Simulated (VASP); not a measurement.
# MoS2: excitons from the Bethe-Salpeter equation, part 3 of 3

What does the electron-hole attraction do to the spectrum of MoS2? The cell has space group P6_3/mmc. The start is a cell from a database of measured crystal structures.

VASP 6.6.1, plane waves and PAW; the level of theory is named at each step.

So far, lowest excitation (eV): step 5 (BSE, Tamm-Dancoff) 1.97.

The database entry behind the starting cell differs from later determinations by our own check (about 0.3 % long), so it need not match the best structure at ambient conditions.

**6. Without the electron-hole attraction**

This step: BSE on G0W0 on PBE, without the electron-hole attraction, no spin polarisation; plane waves and PAW (Mo_sv_GW, S_GW) (VASP 6.6.1).

LADDER = .FALSE. removes the attraction and keeps the local fields, which shows what the attraction does.

Input file INCAR:

```
SYSTEM = MoS2
PREC = Accurate
ENCUT = 370
ISMEAR = 0
SIGMA = 0.01
LREAL = .FALSE.
GGA = PE
NBANDS = 248
ALGO = BSE
NBANDSO = 5
NBANDSV = 4
OMEGAMAX = 25
NEDOS = 1000
CSHIFT = 0.1
PRECFOCK = Fast
LWAVE = .FALSE.
LCHARG = .FALSE.
ENCUTGW = 100
ANTIRES = 0
LADDER = .FALSE.
```

Input file POSCAR:

```
MoS2
1.0
    3.1690000000      0.0000000000      0.0000000000
   -1.5845000000      2.7444345046      0.0000000000
    0.0000000000      0.0000000000     12.3240000000
Mo S
2 4
Direct
    0.3333333333      0.6666666667      0.2500000000
    0.6666666667      0.3333333333      0.7500000000
    0.3333333333      0.6666666667      0.6230000000
    0.6666666667      0.3333333333      0.1230000000
    0.3333333333      0.6666666667      0.8770000000
    0.6666666667      0.3333333333      0.3770000000
```

Input file KPOINTS:

```
Automatic mesh
0
Gamma
6 6 2
0 0 0
```

Potentials, in the order of the species: Mo_sv_GW and S_GW (PBE family, release 64).

On the command line:

```bash
$ mpirun -np 8 vasp_std
```

The program printed:

```text
[banner, memory and clock lines left out]
 LDA part: xc-table for (Slater+PW92), standard interpolation
 found WAVECAR, reading the header
 POSCAR, INCAR and KPOINTS ok, starting setup
 FFT: planning ... GRIDC
 FFT: planning ... GRID_SOFT
 FFT: planning ... GRID
 reading WAVECAR
 the WAVECAR file was read successfully
 initial charge from wavefunction
 available memory per node:     64.86 GB, setting MAXMEM to     66421

 Doing            0  frequencies on each core in blocks of            0
 parallelization over k-points
 Using distributed matrix
 Using distributed eigensolver
 allocating two-electron 4 orbital integral table    5    4    5    4
 BSE setting up matrix
 available memory per node:     64.75 GB, setting MAXMEM to     66304
 Calculate matrix elements of the BSE Hamiltonian:
 Workload is divided into blocks of two-electron 4 orbital integrals computed in
  parallel.
 Each block/integral has dimensions  of (   5,   4,   5,   4) orbitals
 Total number of blocks/integrals:                 2628
 Number of spins:                                     1
 Number of kpoints:                                  72
 Spin channel:                                        1
  Number of blocks of unoccupied bands:               1
  Number of blocks of occupied bands:                 1
 Number of rows/columns of blocks:                   72

                                                        Time (sec)
               Integrals                 Ranks       Real         CPU
  [         1 -        576/      2628]     8         0.82        0.00
  [       577 -       1152/      2628]     8         1.65        0.00
  [      1153 -       1728/      2628]     8         2.49        0.00
  [      1729 -       2304/      2628]     8         3.32        0.00
  [      2305 -       2592/      2628]     8         3.73        0.00
  [      2593 -       2628/      2628]     8         3.83        0.00

[... 7 parts as in an earlier step ...]
```

Wall time 6.2 s (8 MPI ranks of Intel Xeon Platinum 8488C (Sapphire Rapids), shared host); peak memory 2.2 GiB.

From OUTCAR (step 6):

```text
   NELECT =      52.0000    total number of electrons

 E-fermi :   8.2410

[... 9 parts as in an earlier step ...]

[... 1 further part left out ...]
```

This step gave:

* lowest excitation: 2.218 eV

The imaginary dielectric function has structure finer than the step of the table below, so its rows give means over 0.5 eV, whole bins alone (the curve runs from 0 to 25 eV). Peaks (eV: height): xx 2.38: 11.2, 3.43: 23.5, 4.05: 24.4, 4.43: 17.9; yy 2.38: 11.2, 3.43: 23.5, 4.05: 24.4, 4.43: 17.9; zz 3.30: 6.04, 4.05: 3.72, 4.38: 4.34, 5.00: 2.84, 5.81: 4.30, 6.43: 6.46.

From 5 filled and 4 empty bands alone, without any pair above OMEGAMAX = 25 eV, so strength is missing wherever others contribute; lines are broadened by CSHIFT, which also makes the tail under the first line. Imaginary dielectric function against photon energy; means over each step:

```
photon energy (eV)       xx       yy       zz
               0.5   0.0690   0.0690   0.0112
               1.0    0.169    0.169   0.0252
               1.5    0.406    0.406   0.0474
               2.0     2.72     2.72   0.0948
               2.5     6.69     6.69    0.281
               3.0     8.26     8.26     2.40
               3.5     16.9     16.9     4.19
               4.0     19.1     19.1     2.61
               4.5     13.3     13.3     2.63
               5.0     6.29     6.29     2.16
               5.5     2.94     2.94     1.81
               6.0     2.75     2.75     2.42
               6.5     1.39     1.52     4.84
               7.0    0.379    0.444    0.840
               7.5    0.141    0.147    0.174
               8.0   0.0917   0.0938   0.0944
               8.5   0.0663   0.0673   0.0466
               9.0   0.0505   0.0511   0.0310
               9.5   0.0398   0.0402   0.0223
              10.0   0.0321   0.0324   0.0169
              10.5   0.0264   0.0266   0.0133
              11.0   0.0220   0.0222   0.0107
              11.5   0.0186   0.0188  0.00877
              12.0   0.0159   0.0161  0.00732
              12.5   0.0138   0.0138  0.00617
              13.0   0.0120   0.0120  0.00529
              13.5   0.0105   0.0106  0.00456
              14.0  0.00924  0.00932  0.00398
              14.5  0.00820  0.00826  0.00349
              15.0  0.00733  0.00734  0.00309
              15.5  0.00656  0.00659  0.00273
              16.0  0.00589  0.00594  0.00244
              16.5  0.00533  0.00536  0.00218
              17.0  0.00483  0.00485  0.00198
              17.5  0.00440  0.00441  0.00179
              18.0  0.00401  0.00403  0.00162
              18.5  0.00367  0.00368  0.00148
              19.0  0.00337  0.00339  0.00135
              19.5  0.00309  0.00312  0.00124
              20.0  0.00286  0.00286  0.00114
              20.5  0.00265  0.00265  0.00105
              21.0  0.00245  0.00245   9.8e-4
              21.5  0.00227  0.00227   9.0e-4
              22.0  0.00212  0.00212   8.1e-4
              22.5  0.00196  0.00197   7.9e-4
              23.0  0.00184  0.00184   7.0e-4
              23.5  0.00171  0.00173   7.0e-4
              24.0  0.00160  0.00161   6.0e-4
```

The lowest excitation lies at 2.218 eV, +252 meV against the Tamm-Dancoff singlet. Peak heights aren't converged with the mesh, least of all at the onset.

**7. Independent quasiparticles**

This step: BSE on G0W0 on PBE, independent quasiparticles, no spin polarisation; plane waves and PAW (Mo_sv_GW, S_GW) (VASP 6.6.1).

With LADDER and LHARTREE off the pairs don't interact at all, so the lowest line must equal the direct gap.

Edit INCAR of step 6 so:

```diff
@@ -20 +20,2 @@
 LADDER = .FALSE.
+LHARTREE = .FALSE.
```

POSCAR is that of step 6.

KPOINTS is that of step 6.

On the command line:

```bash
$ mpirun -np 8 vasp_std
```

The program printed:

```text
[banner, memory and clock lines left out]
 LDA part: xc-table for (Slater+PW92), standard interpolation
 found WAVECAR, reading the header
 POSCAR, INCAR and KPOINTS ok, starting setup
 FFT: planning ... GRIDC
 FFT: planning ... GRID_SOFT
 FFT: planning ... GRID
 reading WAVECAR
 the WAVECAR file was read successfully
 initial charge from wavefunction
 available memory per node:     64.77 GB, setting MAXMEM to     66325

 Doing            0  frequencies on each core in blocks of            0
 parallelization over k-points
 Using distributed matrix
 Using distributed eigensolver
 allocating two-electron 4 orbital integral table    5    4    5    4
 BSE setting up matrix
 available memory per node:     64.67 GB, setting MAXMEM to     66226
 Calculate matrix elements of the BSE Hamiltonian:
 Workload is divided into blocks of two-electron 4 orbital integrals computed in
  parallel.
 Each block/integral has dimensions  of (   5,   4,   5,   4) orbitals
 Total number of blocks/integrals:                 2628
 Number of spins:                                     1
 Number of kpoints:                                  72
 Spin channel:                                        1
  Number of blocks of unoccupied bands:               1
  Number of blocks of occupied bands:                 1
 Number of rows/columns of blocks:                   72

                                                        Time (sec)
               Integrals                 Ranks       Real         CPU
  [         1 -        576/      2628]     8         0.06        0.00
  [       577 -       1152/      2628]     8         0.11        0.00
  [      1153 -       1728/      2628]     8         0.17        0.00
  [      1729 -       2304/      2628]     8         0.22        0.00
  [      2305 -       2592/      2628]     8         0.25        0.00
  [      2593 -       2628/      2628]     8         0.26        0.00

[... 7 parts as in an earlier step ...]
```

It took 2.6 s on 8 MPI ranks; peak memory 2.2 GiB.

Parts of OUTCAR (step 7):

```text
   NELECT =      52.0000    total number of electrons

 E-fermi :   8.2410

[... 9 parts as in an earlier step ...]

[... 1 further part left out ...]
```

Numbers from this step:

* lowest excitation: 2.213 eV

The imaginary dielectric function has structure finer than the step of the table below, so its rows give means over 1 eV, whole bins alone (the curve runs from 0 to 25 eV). Peaks (eV: height): xx 2.3: 13.9, 3.4: 25.1, 3.9: 21.9, 4.4: 16.0; yy 2.3: 13.9, 3.4: 25.1, 3.9: 21.9, 4.4: 16.0; zz 3.3: 6.04, 4.1: 4.94, 4.4: 5.14, 5.4: 4.88, 6.3: 3.00.

From 5 filled and 4 empty bands alone, without any pair above OMEGAMAX = 25 eV, so strength is missing wherever others contribute; lines are broadened by CSHIFT, which also makes the tail under the first line. The imaginary dielectric function by photon energy; means over each step:

| photon energy (eV) | xx | yy | zz |
| --- | --- | --- | --- |
| 1 | 0.217 | 0.217 | 0.0279 |
| 2 | 4.87 | 4.87 | 0.113 |
| 3 | 12.8 | 12.8 | 2.57 |
| 4 | 14.1 | 14.0 | 3.45 |
| 5 | 6.04 | 6.04 | 3.73 |
| 6 | 2.40 | 2.41 | 2.08 |
| 7 | 0.377 | 0.460 | 0.324 |
| 8 | 0.0882 | 0.0904 | 0.0471 |
| 9 | 0.0482 | 0.0488 | 0.0223 |
| 10 | 0.0306 | 0.0309 | 0.0133 |
| 11 | 0.0211 | 0.0212 | 0.00880 |
| 12 | 0.0153 | 0.0154 | 0.00621 |
| 13 | 0.0115 | 0.0115 | 0.00457 |
| 14 | 0.00888 | 0.00891 | 0.00349 |
| 15 | 0.00704 | 0.00705 | 0.00273 |
| 16 | 0.00566 | 0.00570 | 0.00218 |
| 17 | 0.00463 | 0.00466 | 0.00178 |
| 18 | 0.00385 | 0.00387 | 0.00146 |
| 19 | 0.00323 | 0.00326 | 0.00123 |
| 20 | 0.00275 | 0.00276 | 0.00104 |
| 21 | 0.00235 | 0.00236 | 8.8e-4 |
| 22 | 0.00203 | 0.00204 | 7.6e-4 |
| 23 | 0.00177 | 0.00178 | 6.6e-4 |
| 24 | 0.00155 | 0.00155 | 5.8e-4 |

The lowest excitation lies at 2.213 eV, +247 meV against the Tamm-Dancoff singlet. Peak heights aren't converged with the mesh, least of all at the onset.

**8. Summary**

This step: BSE on G0W0 on PBE; plane waves and PAW (VASP 6.6.1).

No new run; the numbers come from the runs before.

Cost is wall time times ranks on a shared host, for this step alone, without the steps before it. Excitations by level:

| level | first excitation (eV) | cost (core minutes) |
| --- | --- | --- |
| BSE, Tamm-Dancoff | 1.966 | 1.28 |
| without the electron-hole attraction | 2.218 | 0.83 |
| independent quasiparticles | 2.213 | 0.35 |

**9. Outcome**

| Item | Value |
| --- | --- |
| BSE, Tamm-Dancoff | lowest vertical excitation 1.966 eV; direct gap 2.213 eV |
| without the electron-hole attraction | lowest vertical excitation 2.218 eV; direct gap 2.213 eV |
| independent quasiparticles | lowest vertical excitation 2.213 eV; direct gap 2.213 eV |

The Bethe-Salpeter equation puts the lowest vertical singlet excitation at 1.966 eV, 0.25 eV below the direct gap of 2.213 eV; the states within 10 meV of it carry 100 % of the strength of the strongest such group among the lowest 40 states. The attraction moves the centre of weight of eps2 xx over the computed range by -0.52 eV against the run without the attraction, a shift that holds the same mesh error. The binding energy was not obtained: in a well-screened crystal the exciton spreads over many cells, and on this mesh its distance from the gap is set by the mesh and is far too large. On such a mesh the heights of single peaks aren't converged either. Bands, response cutoff and mesh of the GW step weren't tested in this session. Only vertical pairs enter; the least gap on the mesh is indirect, 1.334 eV, and its phonon-assisted absorption is absent. Only the bands set by NBANDSO and NBANDSV form pairs, and any pair above OMEGAMAX = 25 eV is dropped, so the spectrum is that of this window; the window can cut degenerate bands, and the ratio of directions in the curves is that of the window, not of the crystal. VASP warned in the GW step that its automatic frequency mesh may not suit quasiparticle energies. Spin-orbit coupling is left out; with Mo in the cell it can split or shift band edges, by an amount that depends on which atoms form them and isn't tested here. Not tabulated here, as repeats of values shown or as unfit to read for their mesh, reference level or band range: eps2 curves (empty bands); eps1 curves and static values (BSE, empty bands, independent quasiparticles, without the electron-hole attraction); exciton binding energies (BSE); line lists of runs without attraction (independent quasiparticles, without the electron-hole attraction).

**Correction: the frequency grid was too coarse**

The run discussed here is shown in an earlier part, not in this one.

One thing was left open. The log of the G0W0 run says:

```text
 -----------------------------------------------------------------------------
|                                                                             |
|           W    W    AA    RRRRR   N    N  II  N    N   GGGG   !!!           |
|           W    W   A  A   R    R  NN   N  II  NN   N  G    G  !!!           |
|           W    W  A    A  R    R  N N  N  II  N N  N  G       !!!           |
|           W WW W  AAAAAA  RRRRR   N  N N  II  N  N N  G  GGG   !            |
|           WW  WW  A    A  R   R   N   NN  II  N   NN  G    G                |
|           W    W  A    A  R    R  N    N  II  N    N   GGGG   !!!           |
|                                                                             |
|     Automatic setting of frequency mesh for GW failed. Frequency mesh       |
|     properly not suitable for determining QP energies. Consider             |
|     increasing number of kpoints.                                           |
|                                                                             |
 -----------------------------------------------------------------------------
```

NOMEGA = 48 has to cover frequencies up to 383 eV, and near 10 eV its points are 0.79 eV apart. Its first step, 0.93 eV, is too large beside a starting gap of 0.88 eV. The warning suggests more k points, but the grid itself can be refined on the same mesh. Unless CSHIFT is set, fewer frequencies also mean a wider broadening of the response, and a wide broadening shifts the quasiparticle levels.

The rerun takes more frequencies, sets the end of the grid's dense part (OMEGAMAX), and fixes CSHIFT so that grid and broadening can be tested one at a time. After a fresh ground state and empty bands, the GW step runs with these changes:

```diff
-NOMEGA = 48
+NOMEGA = 384
+KPAR = 2
+MAXMEM = 1400
+OMEGAMAX = 30
+CSHIFT = 0.2
```

MAXMEM only caps each rank's memory and KPAR shares the k points among the ranks. Started by `mpirun -np 16 vasp_std`, it gives these band edges in OUTCAR:

```text
 k-point   1 :       0.0000    0.0000    0.0000
  band No.  KS-energies  QP-energies   sigma(KS)   V_xc(KS)     V^pw_x(r,r')   Z            occupation Imag(sigma)
    ...
     26       7.4669       7.6106     -16.0808     -16.2747     -16.8259       0.7414       2.0000       0.0195
    ...
 k-point   5 :       0.1667    0.1667    0.0000
  band No.  KS-energies  QP-energies   sigma(KS)   V_xc(KS)     V^pw_x(r,r')   Z            occupation Imag(sigma)
    ...
     27       8.3486       8.8122     -14.3994     -15.0181     -10.8220       0.7493       0.0000      -0.0356
```

All runs of the test:

| run | NOMEGA | OMEGAMAX (eV) | CSHIFT (eV) | spacing near 10 eV (eV) | grid warning | gap (eV) | wall time |
| --- | --- | --- | --- | --- | --- | --- | --- |
| first run | 48 | default | default | 0.79 | yes | 1.334 | 8.8 min |
| the same again | 48 | default | default | 0.79 | yes | 1.334 | 7.7 min |
| test | 192 | 30 | 0.4 | 0.31 | no | 1.214 | 7.7 min |
| test | 192 | 30 | 0.2 | 0.31 | no | 1.202 | 7.4 min |
| rerun | 384 | 30 | 0.2 | 0.15 | no | 1.202 | 7.8 min |

Doubling the grid from 192 to 384 points moves the gap by 1 meV, and the warning is gone. Halving the broadening from 0.4 to 0.2 eV moves it by 12 meV. The rerun is thus converged in the frequency integration to about 0.02 eV. Differences are taken before rounding. The first run was on 8 MPI ranks of Intel Xeon Platinum 8488C (Sapphire Rapids), shared host. The new runs used another build of VASP 6.6.1, on 16 MPI ranks of AMD EPYC (Zen 3) in a virtual machine, shared host.

The Bethe-Salpeter steps read the quasiparticle levels and the screening, so they were run again on the new ones:

| step | lowest excitation, first (eV) | rerun (eV) | below the direct gap, first (eV) | below it, rerun (eV) | wall time |
| --- | --- | --- | --- | --- | --- |
| BSE, Tamm-Dancoff | 1.966 | 1.869 | 0.247 | 0.217 | 9.6 s → 14 s |
| without the electron-hole attraction | 2.218 | 2.092 | -0.005 | -0.005 | 6.2 s → 10 s |
| independent quasiparticles | 2.213 | 2.087 | 0.000 | 0.000 | 2.6 s → 3.8 s |

The quasiparticle gap on this mesh is 1.20 eV, not 1.33 eV: the first grid put it 0.13 eV (11 %) too high. The smallest direct gap goes from 2.21 to 2.09 eV. Anything else that rests on VASP's first quasiparticle levels still carries the first grid's error. Convergence in the bands, the response cutoff and the k mesh is a separate matter, which this test doesn't settle.

[Lines on the potential files, build, host, timing and source positions are cut from VASP's logs without a mark.]

[Logs are printed without paths, hosts, clocks, repeated set-up lines and the standing remarks that a program may print on its own settings, such as how far it seeks lower states.]

[Hosts, paths, dates, database ids (printed as entryN), source tags and the programs' standing remarks are cut or masked in the printed files.]

[Pressures printed for these runs are not shown converged in the cutoff: they can be off by several GPa and have the wrong sign.]
